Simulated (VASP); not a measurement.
# Mg2Ge2N (P-6m2) in VASP: notebook

The runs below take Mg2Ge2N through single point, with PBE.

Program: VASP 6.6.1. These are calculated values, not measurements. Logs are shortened: lines on timing, memory, paths and dates and some standing lists are left out, and cuts for length are marked.

## 1. The cell of the first run

The structure is hexagonal, space group P-6m2 (No. 187). Conventional cell: a = 3.975 Å, b = 3.975 Å, c = 6.777 Å, α = 90.00°, β = 90.00°, γ = 120.00°. Mg (site symmetry -6m2) has 6 Ge at 2.46 Å and 2 N at 3.39 Å within 3.4 Å. Mg (site symmetry -6m2) has 3 N at 2.30 Å and 2 Ge at 2.49 Å within 3.0 Å. Within 2.5 Å of Ge (site symmetry 3m) lie 1 Ge at 1.80 Å and 4 Mg at 2.46 to 2.49 Å. Within 3.0 Å of N (site symmetry -6m2) lie 3 Mg at 2.30 Å.

The cell was built from a structure type or drawn by symmetry, and may not be a known phase.

## 2. Single point, PBE

INCAR

```
ALGO     = Normal         # electronic algorithm
EDIFF    = 1E-6           # SCF threshold, eV
ENCUT    = 600            # plane-wave cutoff, eV
GGA      = PE             # functional
GGA_COMPAT= False        
ISIF     = 2              # what is computed and relaxed
ISMEAR   = 0              # smearing method
LASPH    = True           # aspherical terms in the spheres
LCHARG   = False          # write CHGCAR
LREAL    = False          # projectors in reciprocal space
LWAVE    = False          # write WAVECAR
NBANDS   = 34             # bands
NELM     = 120            # most SCF steps
PREC     = Accurate       # precision mode
SIGMA    = 0.1            # smearing width, eV
```

KPOINTS

```
k-points
0
Gamma
  6 6 4
```

POSCAR

```
Mg2Ge2N
1.0
    3.9750685800      0.0000000000      0.0000000000
   -1.9875342900      3.4425103700      0.0000000000
    0.0000000000      0.0000000000      6.7768219500
Mg Ge N
2 2 1
Direct
    0.3333333300      0.6666666700      0.0000000000
    0.0000000000      0.0000000000      0.5000000000
    0.0000000000      0.0000000000      0.1326452800
    0.0000000000      0.0000000000      0.8673547200
    0.3333333300      0.6666666700      0.5000000000
```

Potentials or basis: VASP PAW PBE potentials, release 64 (Mg_sv, Ge_d, N).

Launch:

```bash
cat potpaw_PBE.64/Mg_sv/POTCAR potpaw_PBE.64/Ge_d/POTCAR potpaw_PBE.64/N/POTCAR > POTCAR
mpirun -np 1 vasp_std > vasp.out
```

OUTCAR:

```text
EDIFF = 1E-6
   ENCUT = 600
   GGA = PE
   ISIF = 2
   ISMEAR = 0
   LASPH = True
   LREAL = False
   NELM = 120
   PREC = Accurate

 ion  position               nearest neighbor table
   1  0.333  0.667  0.000-   3 2.46   4 2.46   3 2.46   4 2.46   3 2.46   4 2.46
   2  0.000  0.000  0.500-   3 2.49   4 2.49
   3  0.000  0.000  0.133-   4 1.80   1 2.46   1 2.46   1 2.46   2 2.49
   4  0.000  0.000  0.867-   3 1.80   1 2.46   1 2.46   1 2.46   2 2.49
   5  0.333  0.667  0.500-

  LATTYP: Found a hexagonal cell.
 ALAT       =     3.9750685800
 C/A-ratio  =     1.7048314548

  Lattice vectors:

 A1 = (   3.9750685800,   0.0000000000,   0.0000000000)
 A2 = (  -1.9875342900,   3.4425103700,   0.0000000000)
 A3 = (   0.0000000000,   0.0000000000,   6.7768219500)

Analysis of symmetry for initial positions (statically):
=====================================================================
 Subroutine PRICEL returns:
 Original cell was already a primitive cell.

 Routine SETGRP: Setting up the symmetry group for a
 hexagonal supercell.

 Subroutine GETGRP returns: Found 12 space group operations
 (whereof 12 operations were pure point group operations)
 out of a pool of 24 trial point group operations.

The static configuration has the point symmetry D_3h.

Analysis of symmetry for dynamics (positions and initial velocities):
=====================================================================
 Subroutine PRICEL returns:
 Original cell was already a primitive cell.

 Routine SETGRP: Setting up the symmetry group for a
 hexagonal supercell.

 Subroutine GETGRP returns: Found 12 space group operations
 (whereof 12 operations were pure point group operations)
 out of a pool of 24 trial point group operations.

The dynamic configuration has the point symmetry D_3h.

 Subroutine INISYM returns: Found 12 space group operations
 (whereof 12 operations are pure point group operations),
 and found     1 'primitive' translations

----------------------------------------------------------------------------------------

                                     Primitive cell

  volume of cell :      92.7355

  direct lattice vectors                    reciprocal lattice vectors
     3.975068580  0.000000000  0.000000000     0.251567987  0.145242845  0.000000000
    -1.987534290  3.442510370  0.000000000     0.000000000  0.290485690  0.000000000
     0.000000000  0.000000000  6.776821950     0.000000000  0.000000000  0.147561793

  length of vectors
     3.975068580  3.975068578  6.776821950     0.290485690  0.290485690  0.147561793

  position of ions in fractional coordinates (direct lattice)
     0.333333330  0.666666670  0.000000000
     0.000000000  0.000000000  0.500000000
     0.000000000  0.000000000  0.132645280
     0.000000000  0.000000000  0.867354720
     0.333333330  0.666666670  0.500000000

  ion indices of the primitive-cell ions
   primitive index   ion index
                 1           1
                 2           2
                 3           3
                 4           4
                 5           5

----------------------------------------------------------------------------------------

 KPOINTS: k-points

Automatic generation of k-mesh.
 Grid dimensions read from file:
 generate k-points for:    6    6    4

 Generating k-lattice:

  Cartesian coordinates                     Fractional coordinates (reciprocal lattice)
     0.041927998  0.024207141  0.000000000     0.166666667  0.000000000  0.000000000
     0.000000000  0.048414282  0.000000000     0.000000000  0.166666667  0.000000000
     0.000000000  0.000000000  0.036890448     0.000000000  0.000000000  0.250000000

  Length of vectors
     0.048414282  0.048414282  0.036890448

  Shift w.r.t. Gamma in fractional coordinates (k-lattice)
     0.000000000  0.000000000  0.000000000

 Subroutine IBZKPT returns following result:
 ===========================================

 Found     21 irreducible k-points:

 Following reciprocal coordinates:
            Coordinates               Weight
  0.000000  0.000000  0.000000      1.000000
  0.166667 -0.000000  0.000000      6.000000
  0.333333  0.000000  0.000000      6.000000
  0.500000 -0.000000  0.000000      3.000000
  0.166667  0.166667  0.000000      6.000000
  0.333333  0.166667  0.000000     12.000000
[... 13 lines left out ...]
  0.333333  0.166667  0.500000     12.000000
  0.333333  0.333333  0.500000      2.000000
   k-points           NKPTS =     21   k-points in BZ     NKDIM =     21   number of bands    NBANDS=     34
   number of dos      NEDOS =    301   number of ions     NIONS =      5
   total plane-waves  NPLWV =  55296
   dimension x,y,z NGX =    32 NGY =   32 NGZ =   54
   dimension x,y,z NGXF=    64 NGYF=   64 NGZF=  108
   ions per type =               2   2   1
   NGX,Y,Z   is equivalent  to a cutoff of  13.38, 13.38, 13.25 a.u.
   NGXF,Y,Z  is equivalent  to a cutoff of  26.77, 26.77, 26.49 a.u.
 SYSTEM =  unknown system
   PREC   = accura    normal or accurate (medium, high low for compatibility)
   ISTART =      0    job   : 0-new  1-cont  2-samecut
   ICHARG =      2    charge: 1-file 2-atom 10-const
   ISPIN  =      1    spin polarized calculation?
   LNONCOLLINEAR =      F non collinear calculations
   LSORBIT =      F    spin-orbit coupling
   LASPH  =      T    aspherical Exc in radial PAW
   ENCUT  =  600.0 eV  44.10 Ry    6.64 a.u.   7.94  7.94 13.53*2*pi/ulx,y,z
   NELM   =    120;   NELMIN=  2; NELMDL= -5     # of ELM steps
   EDIFF  = 0.1E-05   stopping-criterion for ELM
   LREAL  =      F    real-space projection
   EDIFFG = 0.1E-04   stopping-criterion for IOM
   NSW    =      0    number of steps for IOM
   IBRION =     -1    ionic relax: 0-MD 1-quasi-New 2-CG
   NFREE  =      0    steps in history (QN), initial steepest desc. (CG)
   ISIF   =      2    stress and relaxation
   ISYM   =      2    0-nonsym 1-usesym 2-fastsym
   POTIM  = 0.5000    time-step for ionic-motion
   TEBEG  =    0.0;   TEEND  =   0.0 temperature during run
   PSTRESS=    0.0 pullay stress
   NELECT =      53.0000    total number of electrons
   NUPDOWN=      -1.0000    fix difference up-down
   EMIN   =  10.00;   EMAX   =-10.00  energy-range for DOS
   EFERMI =   0.00;   METHOD = LEGACY
   ISMEAR =     0;   SIGMA  =   0.10  broadening in eV -4-tet -1-fermi 0-gaus
   EFERMI_NEDOS =   21; number of points for ismear=-14 and -15
   IALGO  =     38    algorithm
   IMIX   =      4    mixing-type and parameters
     AMIX     =   0.40;   BMIX     =  1.00
     AMIX_MAG =   1.60;   BMIX_MAG =  1.00
  volume/ion in A,a.u.               =      18.55       125.16
  Fermi-wavevector in a.u.,A,eV,Ry     =   1.358579  2.567341 25.112764  1.845736
  Thomas-Fermi vector in A             =   2.485400
   LORBIT       =      0    0 simple, 1 ext, 2 COOP (PROOUT), +10 PAW based schemes
   GGA     = PE    functional components
   LHFCALC =     F    Hartree Fock is set to
   AEXX    =    0.0000 exact exchange contribution
   IVDW    =     0    specifies the selected vdW correction
   LEPSILON=     F    determine dielectric tensor
   LRPA    =     F    only Hartree local field effects (RPA)
 non-spin polarized calculation
 Gauss-broadening in eV      SIGMA  =   0.10
  energy-cutoff  :      600.00
  volume of cell :       92.74
 maximum number of plane-waves:      3126
 NGX is ok and might be reduce to    32
   NGX = 15   NGY = 15   NGZ = 27

 number of electron      52.9999986 magnetization

 Free energy of the ion-electron system (eV)
  ---------------------------------------------------
  ext. energy  EPLUGINS =         0.00000000
  ---------------------------------------------------
  free energy    TOTEN  =       -12.90791238 eV

  energy without entropy =      -12.89371970  energy(sigma->0) =      -12.90081604

 E-fermi :   3.1621     XC(G=0):  -9.5560

 val. band max:        3.1611295538   @ k =   0.3333   0.1667   0.5000
 cond. band min:       3.2009299883   @ k =   0.3333   0.0000   0.0000
 fundamental gap:      0.0398004345
 Fermi energy:         3.1621015573

 k-point     1 :       0.0000    0.0000    0.0000
  band No.  band energies     occupation
      1     -72.7933      2.00000
      2     -71.0468      2.00000
      3     -39.5633      2.00000
      4     -39.5628      2.00000
      5     -39.5628      2.00000
      6     -37.8908      2.00000
[... 26 lines left out ...]
     33       8.7397      0.00000
     34       9.0639      0.00000

 k-point     2 :       0.1667   -0.0000    0.0000
  band No.  band energies     occupation
      1     -72.7932      2.00000
      2     -71.0468      2.00000
      3     -39.5635      2.00000
      4     -39.5632      2.00000
      5     -39.5629      2.00000
      6     -37.8907      2.00000
[... 26 lines left out ...]
     33       9.3414      0.00000
     34       9.3849      0.00000

 k-point     3 :       0.3333    0.0000    0.0000
  band No.  band energies     occupation
      1     -72.7932      2.00000
      2     -71.0467      2.00000
      3     -39.5649      2.00000
      4     -39.5633      2.00000
      5     -39.5631      2.00000
      6     -37.8907      2.00000
[... 26 lines left out ...]
     33      10.7341      0.00000
     34      10.9936      0.00000

 k-point     4 :       0.5000   -0.0000    0.0000
  band No.  band energies     occupation
      1     -72.7932      2.00000
      2     -71.0467      2.00000
      3     -39.5656      2.00000
      4     -39.5634      2.00000
      5     -39.5630      2.00000
      6     -37.8906      2.00000
[... 26 lines left out ...]
     33      10.5835      0.00000
     34      12.1620      0.00000

 k-point     5 :       0.1667    0.1667    0.0000
  band No.  band energies     occupation
      1     -72.7932      2.00000
      2     -71.0467      2.00000
      3     -39.5644      2.00000
      4     -39.5633      2.00000
      5     -39.5631      2.00000
      6     -37.8907      2.00000
[... 510 lines left out ...]
 k-point    19 :       0.1667    0.1667    0.5000
  band No.  band energies     occupation
      1     -72.7932      2.00000
      2     -71.0467      2.00000
      3     -39.5644      2.00000
      4     -39.5633      2.00000
      5     -39.5631      2.00000
      6     -37.8907      2.00000
[... 26 lines left out ...]
     33      10.3994      0.00000
     34      10.9820      0.00000

 k-point    20 :       0.3333    0.1667    0.5000
  band No.  band energies     occupation
      1     -72.7931      2.00000
      2     -71.0467      2.00000
      3     -39.5652      2.00000
      4     -39.5638      2.00000
      5     -39.5630      2.00000
      6     -37.8906      2.00000
[... 26 lines left out ...]
     33      10.2546      0.00000
     34      10.7188      0.00000

 k-point    21 :       0.3333    0.3333    0.5000
  band No.  band energies     occupation
      1     -72.7931      2.00000
      2     -71.0467      2.00000
      3     -39.5650      2.00000
      4     -39.5644      2.00000
      5     -39.5629      2.00000
      6     -37.8906      2.00000
[... 26 lines left out ...]
     33      10.4873      0.00000
     34      10.7045      0.00000

------------------------ aborting loop because EDIFF is reached ----------------------------------------

  FORCE on cell =-STRESS in cart. coord.  units (eV):
  Direction    XX          YY          ZZ          XY          YZ          ZX
  --------------------------------------------------------------------------------------
  -------------------------------------------------------------------------------------
  Total        5.5561025      5.5561025     38.9913718      0.0000000     -0.0000000      0.0000000
  in kB       95.9919632     95.9919631    673.6481777      0.0000000     -0.0000000      0.0000000
  external PRESSURE =     288.5440347 kB  Pullay stress =       0.0000000 kB

 VOLUME and BASIS-vectors are now :
 -----------------------------------------------------------------------------
  energy-cutoff  :      600.00
  volume of cell :       92.74
      direct lattice vectors                 reciprocal lattice vectors
     3.975068580  0.000000000  0.000000000     0.251567987  0.145242845  0.000000000
    -1.987534290  3.442510370  0.000000000     0.000000000  0.290485690  0.000000000
     0.000000000  0.000000000  6.776821950     0.000000000  0.000000000  0.147561793

 POSITION                                       TOTAL-FORCE (eV/Angst)
 -----------------------------------------------------------------------------------
     -0.00000      2.29501      0.00000        -0.000000      0.000000      0.000000
      0.00000      0.00000      3.38841         0.000000      0.000000      0.000000
      0.00000      0.00000      0.89891         0.000000     -0.000000     19.256622
      0.00000      0.00000      5.87791         0.000000     -0.000000    -19.256622
     -0.00000      2.29501      3.38841         0.000000     -0.000000      0.000000
 -----------------------------------------------------------------------------------
    total drift:                                0.000062     -0.000036     -0.000000

  FREE ENERGIE OF THE ION-ELECTRON SYSTEM (eV)
  ---------------------------------------------------
  free  energy   TOTEN  =       -12.9079123763 eV

  energy  without entropy=      -12.8937196951  energy(sigma->0) =      -12.90081604
```

Wall time 73 s (1 thread of Intel Xeon Platinum 8259CL at 2.50GHz (Skylake/Cascade Lake), shared host); peak memory 0.26 GiB.

What came out:

| Property | Result |
| --- | --- |
| Free energy | -12.9079 eV |
| Pressure | 28.9 GPa |
| Largest force | 19.257 eV/Å |
| Band gap on the k mesh | zero (an odd number of electrons rules out a gap without spin polarisation) |

Forces in eV/Å, atoms in the order of the input:
```
Mg    0.000   0.000   0.000
Mg    0.000   0.000   0.000
Ge    0.000   0.000  19.257
Ge    0.000   0.000 -19.257
N     0.000   0.000   0.000
```

Caveat: the cutoff is under 1.25 times the usual one of these potentials, so pressure, stress and relaxed cells hold a basis-set (Pulay) error; the cell stands under pressure; forces of over 1 eV/Å act on the atoms, so gaps and moduli don't describe the material at rest.

## 3. Single point, PBE

Changes to INCAR since step 2:

```diff
@@ -2,3 +2,3 @@
 EDIFF    = 1E-6           # SCF threshold, eV
-ENCUT    = 600            # plane-wave cutoff, eV
+ENCUT    = 750            # plane-wave cutoff, eV
 GGA      = PE             # functional
```

KPOINTS is that of step 2.

POSCAR is that of step 2.

Potentials or basis: VASP PAW PBE potentials, release 64 (Mg_sv, Ge_d, N).

Launch:

```bash
cat potpaw_PBE.64/Mg_sv/POTCAR potpaw_PBE.64/Ge_d/POTCAR potpaw_PBE.64/N/POTCAR > POTCAR
mpirun -np 1 vasp_std > vasp.out
```

Wall time 90 s (1 thread of Intel Xeon Platinum 8488C (Sapphire Rapids), shared host); peak memory 0.32 GiB.

Results (log left out):

- Free energy: -12.8878 eV
- Pressure: 28.7 GPa
- Largest force: 19.257 eV/Å
- Band gap on the k mesh: zero (an odd number of electrons rules out a gap without spin polarisation)

Forces on the atoms (eV/Å):
```
Mg    0.000   0.000   0.000
Mg    0.000   0.000   0.000
Ge    0.000   0.000  19.257
Ge    0.000   0.000 -19.257
N     0.000   0.000   0.000
```

Stress tensor (GPa, compression positive):
```
 9.40  0.00  0.00
 0.00  9.40  0.00
 0.00  0.00 67.18
```

Levels at points of the mesh, in eV from the Fermi level:
```csv
k point,band 22,band 23,band 24,band 25,band 26,band 27,band 28,band 29,band 30,band 31
"(0.00, 0.00, 0.00)",-2.30,-1.65,-1.65,-0.34,-0.34,-0.01,2.76,3.90,3.90,5.03
"(0.50, 0.00, 0.00)",-5.45,-3.21,-2.62,-1.78,-0.57,0.16,1.28,2.37,2.62,5.30
"(0.00, 0.00, 0.50)",-3.10,-1.59,-1.59,-0.45,-0.45,1.19,2.99,3.18,3.94,3.94
"(0.50, 0.00, 0.50)",-5.55,-2.52,-1.76,-1.64,-0.87,-0.11,-0.09,2.59,3.08,4.86
```

Caveat: the cell stands under pressure; forces of over 1 eV/Å act on the atoms, so gaps and moduli don't describe the material at rest.

The «fundamental gap» in VASP's log is the distance between the sampled levels on either side of the Fermi energy, which even a metal has on a finite mesh.

A second look at the settings:

A setting needs another look in one of the VASP runs behind these results (Mg2Ge2N, PBE, 6×6×4 mesh, Mg_sv Ge_d). ENCUT = 600 eV leaves little margin over the default cutoff (ENMAX) of the Mg_sv potential. An incomplete basis shows most in the stress, where it acts as a false pressure (Pulay stress), and so also in a relaxed cell. The usual choice for stresses is about 1.3 times the largest ENMAX.

The run was repeated with this line in the INCAR, and nothing else changed:

```
ENCUT = 650
```

|  | first run | second run |
| --- | --- | --- |
| pressure (GPa) | 28.85 | 28.69 |
| largest force on an atom (eV/Å) | 19.257 | 19.257 |

Here the values hardly move, which could only be known by checking.

Both runs used VASP 6.6.1, the later one in a build with local bug fixes that don't change this comparison. The second took 54 s on one core of an Intel Xeon 6975P-C, on a shared host.
